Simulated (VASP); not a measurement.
# Al (Cmmm) in VASP: a series of runs, part 2 of 2

VASP 6.6.1.

## Step 3: Relaxation of cell and atoms, PBE

Input file INCAR:

```
SYSTEM = Al
PREC = Accurate
ENCUT = 600
EDIFF = 1E-6
ISMEAR = 0
SIGMA = 0.1
LREAL = .False.
LASPH = .True.
NELM = 80
ALGO = Normal
ISIF = 3
LWAVE = .False.
LCHARG = .False.
GGA = PE
IBRION = 2
NSW = 90
EDIFFG = -0.04
```

Input file KPOINTS:

```
Automatic mesh
0
Gamma
  4 4 4
  0 0 0
```

Input file POSCAR:

```
Al
1.0
    2.4444118300     -2.9871512800      0.0000000000
    2.4444118300      2.9871512800      0.0000000000
    0.0000000000      0.0000000000      7.3794070800
Al
6
Direct
    0.2078974700      0.7921025300      0.6677314300
    0.7921025300      0.2078974700      0.6677314300
    0.7921025300      0.2078974700      0.3322685700
    0.2078974700      0.7921025300      0.3322685700
    0.2921958800      0.7078041200      0.0000000000
    0.7078041200      0.2921958800      0.0000000000
```

Potentials or basis: VASP PAW PBE potentials, release 64 (Al).

The run is started by

```console
cat potpaw_PBE.64/Al/POTCAR > POTCAR
mpirun -np 1 vasp_std > vasp.out
```

OUTCAR:

```text
SYSTEM = Al
   PREC = Accurate
   ENCUT = 600
   EDIFF = 1E-6
   ISMEAR = 0
   LREAL = .False.
   LASPH = .True.
   NELM = 80
   ISIF = 3
   GGA = PE
   IBRION = 2
   NSW = 90
   EDIFFG = -0.04

 ion  position               nearest neighbor table
   1  0.208  0.792  0.668-   4 2.48   2 2.48   2 2.50   2 2.50   5 2.50
   2  0.792  0.208  0.668-   3 2.48   1 2.48   1 2.50   1 2.50   6 2.50
   3  0.792  0.208  0.332-   2 2.48   4 2.48   4 2.50   4 2.50   6 2.50
   4  0.208  0.792  0.332-   1 2.48   3 2.48   3 2.50   3 2.50   5 2.50
   5  0.292  0.708  0.000-   6 2.48   6 2.50   6 2.50   1 2.50   4 2.50
   6  0.708  0.292  0.000-   5 2.48   5 2.50   5 2.50   2 2.50   3 2.50

  LATTYP: Found a base centered orthorhombic cell.
 ALAT       =     4.8888236600
 B/A-ratio  =     1.2220327374
 C/A-ratio  =     1.5094443149

  Lattice vectors:

[... 305 lines left out ...]

 number of electron      18.0000000 magnetization

------------------------ aborting loop because EDIFF is reached ----------------------------------------
[... 75 lines left out ...]
--------------------------------------- Ionic step       24  -------------------------------------------

 number of electron      18.0000000 magnetization

 Free energy of the ion-electron system (eV)
  ---------------------------------------------------
  ext. energy  EPLUGINS =         0.00000000
  ---------------------------------------------------
  free energy    TOTEN  =       -20.31935456 eV

  energy without entropy =      -20.30652343  energy(sigma->0) =      -20.31293900

 E-fermi :   5.5332     XC(G=0):  -9.4342

 val. band max:        5.5056232415   @ k =   0.2500  -0.0000   0.5000
 cond. band min:       5.7766845514   @ k =   0.0000   0.0000   0.5000
 fundamental gap:      0.2710613099
 Fermi energy:         5.5332101288

 k-point     1 :       0.0000    0.0000    0.0000
  band No.  band energies     occupation
      1      -3.8947      2.00000
      2      -1.8756      2.00000
      3      -1.8677      2.00000
      4       4.3374      2.00000
      5       4.3438      2.00000
      6       5.3290      1.99613
      7       5.3563      1.98765
      8       5.9254      0.00000
      9       7.0689      0.00000
     10       7.0762      0.00000
     11       7.0978      0.00000
     12       7.7390      0.00000
     13       7.7497      0.00000
[... 351 lines left out ...]
  FREE ENERGIE OF THE ION-ELECTRON SYSTEM (eV)
  ---------------------------------------------------
  free  energy   TOTEN  =       -20.3193545635 eV

  energy  without entropy=      -20.3065234329  energy(sigma->0) =      -20.31293900

 reached required accuracy - stopping structural energy minimisation
```

OSZICAR:

```text
N       E                     dE             d eps       ncg     rms          rms(c)
DAV:   1     0.288773242955E+02    0.28877E+02   -0.71110E+03   546   0.124E+03
DAV:   2    -0.165384967951E+02   -0.45416E+02   -0.42552E+02   687   0.130E+02
DAV:   3    -0.183641229324E+02   -0.18256E+01   -0.17392E+01   720   0.247E+01
[... 199 lines left out ...]
DAV:   1    -0.203194448577E+02   -0.60511E-03   -0.13129E-02   606   0.711E-01    0.504E-02
DAV:   2    -0.203193911235E+02    0.53734E-04   -0.40158E-04   631   0.139E-01    0.282E-02
DAV:   3    -0.203193554928E+02    0.35631E-04   -0.58446E-05   611   0.394E-02    0.881E-03
DAV:   4    -0.203193544036E+02    0.10892E-05   -0.61500E-06   636   0.145E-02    0.313E-03
DAV:   5    -0.203193545635E+02   -0.15989E-06   -0.24510E-07   328   0.310E-03
  24 F= -.20319355E+02 E0= -.20312939E+02  d E =-.222050E-02
```

CONTCAR:

```text
Al
   1.00000000000000
     2.6828035721374004   -2.6750447223986900    0.0000000000000000
     2.6828035721374004    2.6750447223986900    0.0000000000000000
     0.0000000000000000    0.0000000000000000    8.3997722642538388
  Al
     6
Direct
     0.2499765393235316    0.7500234606764684    0.6668768554962896
     0.7500234606764684    0.2499765393235316    0.6668768554962896
     0.7500234606764684    0.2499765393235316    0.3331231445037104
     0.2499765393235316    0.7500234606764684    0.3331231445037104
     0.2499845516574370    0.7500154483425631    0.0000000000000000
     0.7500154483425630    0.2499845516574370    0.0000000000000000

  0.00000000E+00  0.00000000E+00  0.00000000E+00
  0.00000000E+00  0.00000000E+00  0.00000000E+00
  0.00000000E+00  0.00000000E+00  0.00000000E+00
  0.00000000E+00  0.00000000E+00  0.00000000E+00
  0.00000000E+00  0.00000000E+00  0.00000000E+00
  0.00000000E+00  0.00000000E+00  0.00000000E+00
```

It took 3.5 min on 1 thread of Intel Xeon Platinum 8488C (Sapphire Rapids), shared host; peak memory 0.24 GiB.

What came out:

```
Free energy                           : -20.3194 eV
Relaxed volume                        : 20.09 Å³/atom
Relaxed cell                          : a = 3.789 Å, b = 3.789 Å, c = 8.400 Å, α = 90.00°, β = 90.00°, γ = 89.83°
Space group after relaxing (to 0.1 Å) : P4/mmm (No. 123)
Energy gained by relaxing             : 346.0 meV/atom
Ionic steps                           : 24
Pressure after relaxing               : -0.1 GPa
Largest force after relaxing          : 0.012 eV/Å
```

Forces on the atoms (eV/Å):
```
Al   0.000 -0.002 -0.012
Al   0.000  0.002 -0.012
Al   0.000  0.002  0.012
Al   0.000 -0.002  0.012
Al   0.000 -0.001  0.000
Al   0.000  0.001  0.000
```

Step by step:
```csv
step,energy change (eV),largest force (eV/Å),pressure (GPa),volume (Å³)
1,0.0000,0.5458,16.30,107.77
2,-1.1223,0.3608,-2.42,138.75
3,-1.1605,0.4270,-0.24,132.50
4,-1.1610,0.4209,-0.46,133.09
5,-1.2148,0.3851,-0.62,132.51
6,-1.3897,0.3942,-1.23,130.70
7,-1.7826,0.4805,-1.74,126.81
8,0.2322,4.8673,8.88,117.94
9,-1.7709,0.6229,-1.50,126.24
10,-1.7538,0.8024,0.35,122.25
11,-1.8524,0.5931,-1.13,124.85
12,-1.8666,0.5179,-0.71,123.84
13,-1.8959,0.4325,-0.36,122.61
14,-1.8977,0.4990,-0.24,122.24
15,-1.9606,0.4392,-0.25,121.76
16,-2.0312,0.3195,-0.24,120.86
17,-1.9145,0.3801,1.65,118.87
18,-2.0412,0.2555,0.02,120.40
19,-2.0624,0.1925,0.30,120.10
20,-2.0628,0.2038,0.36,120.05
21,-2.0724,0.1386,0.02,120.54
22,-2.0738,0.0998,-0.15,120.83
23,-2.0756,0.0481,-0.10,120.69
24,-2.0761,0.0123,-0.06,120.56
```

Final structure:
```
CELL_PARAMETERS angstrom
2.68280 -2.67504 0.00000
2.68280 2.67504 0.00000
0.00000 0.00000 8.39977
ATOMIC_POSITIONS crystal
Al 0.24998 0.75002 0.66688
Al 0.75002 0.24998 0.66688
Al 0.75002 0.24998 0.33312
Al 0.24998 0.75002 0.33312
Al 0.24998 0.75002 0.00000
Al 0.75002 0.24998 0.00000
```

Levels at points of the mesh, in eV from the Fermi level:
| k point | band 5 | band 6 | band 7 | band 8 | band 9 | band 10 | band 11 | band 12 |
| --- | --- | --- | --- | --- | --- | --- | --- | --- |
| (0.00, 0.00, 0.00) | -1.19 | -0.20 | -0.18 | 0.39 | 1.54 | 1.54 | 1.56 | 2.21 |
| (0.50, 0.00, 0.00) | -4.90 | -4.90 | 1.04 | 1.04 | 1.05 | 1.05 | 2.13 | 2.13 |
| (0.50, 0.50, 0.00) | -2.82 | -2.81 | -2.78 | -2.77 | -2.11 | -2.10 | -2.10 | -2.09 |
| (0.00, 0.00, 0.50) | 0.24 | 0.25 | 0.27 | 0.28 | 0.87 | 0.88 | 2.86 | 2.92 |
| (0.50, 0.00, 0.50) | -3.01 | -3.00 | -1.67 | -1.67 | 2.57 | 2.57 | 2.58 | 2.58 |
| (0.50, 0.50, 0.50) | -3.46 | -3.45 | -3.44 | -3.44 | -0.75 | -0.74 | -0.41 | -0.26 |

Caveat: the k points lie up to 0.41 Å⁻¹ apart in the final cell; the highest band isn't always empty, so the run may have too few bands.

Refining the calculation:

The output of one of the VASP runs behind these results (Al, PBE, 4×4×4 mesh) holds a warning:

```
Your highest band is occupied at some k-points! Unless you are
performing a calculation for an insulator or semiconductor, without
unoccupied bands, you have included TOO FEW BANDS!! Please increase
the parameter NBANDS in file INCAR to ensure that the highest band
is unoccupied at all k-points. It is always recommended to include
a few unoccupied bands to accelerate the convergence of
molecular-dynamics runs (even for insulators or semiconductors),
since the presence of unoccupied bands improves wavefunction
prediction and helps to suppress 'band-crossings'.
```

With 13 bands the highest one wasn't always empty. A run without an empty band can't tell whether further states should be occupied, and if they should, its results are off.

The run was repeated with this line in the INCAR, all else as before:

```
NBANDS = 19
```

The warning no longer appears.

|  | first run | second run |
| --- | --- | --- |
| energy per atom, σ → 0 (eV) | -3.3855 | -3.3872 |
| relaxed volume per atom (Å³) | 20.09 | 20.17 |
| relaxed length of the first cell vector (Å) | 3.789 | 3.791 |
| relaxed length of the third cell vector (Å) | 8.400 | 8.420 |

Here the values hardly move, which could only be known by checking.

Both runs used VASP 6.6.1, the later one in a build with local bug fixes. The second took 5.7 min on one core of an Intel Xeon 6975P-C, on a shared host.
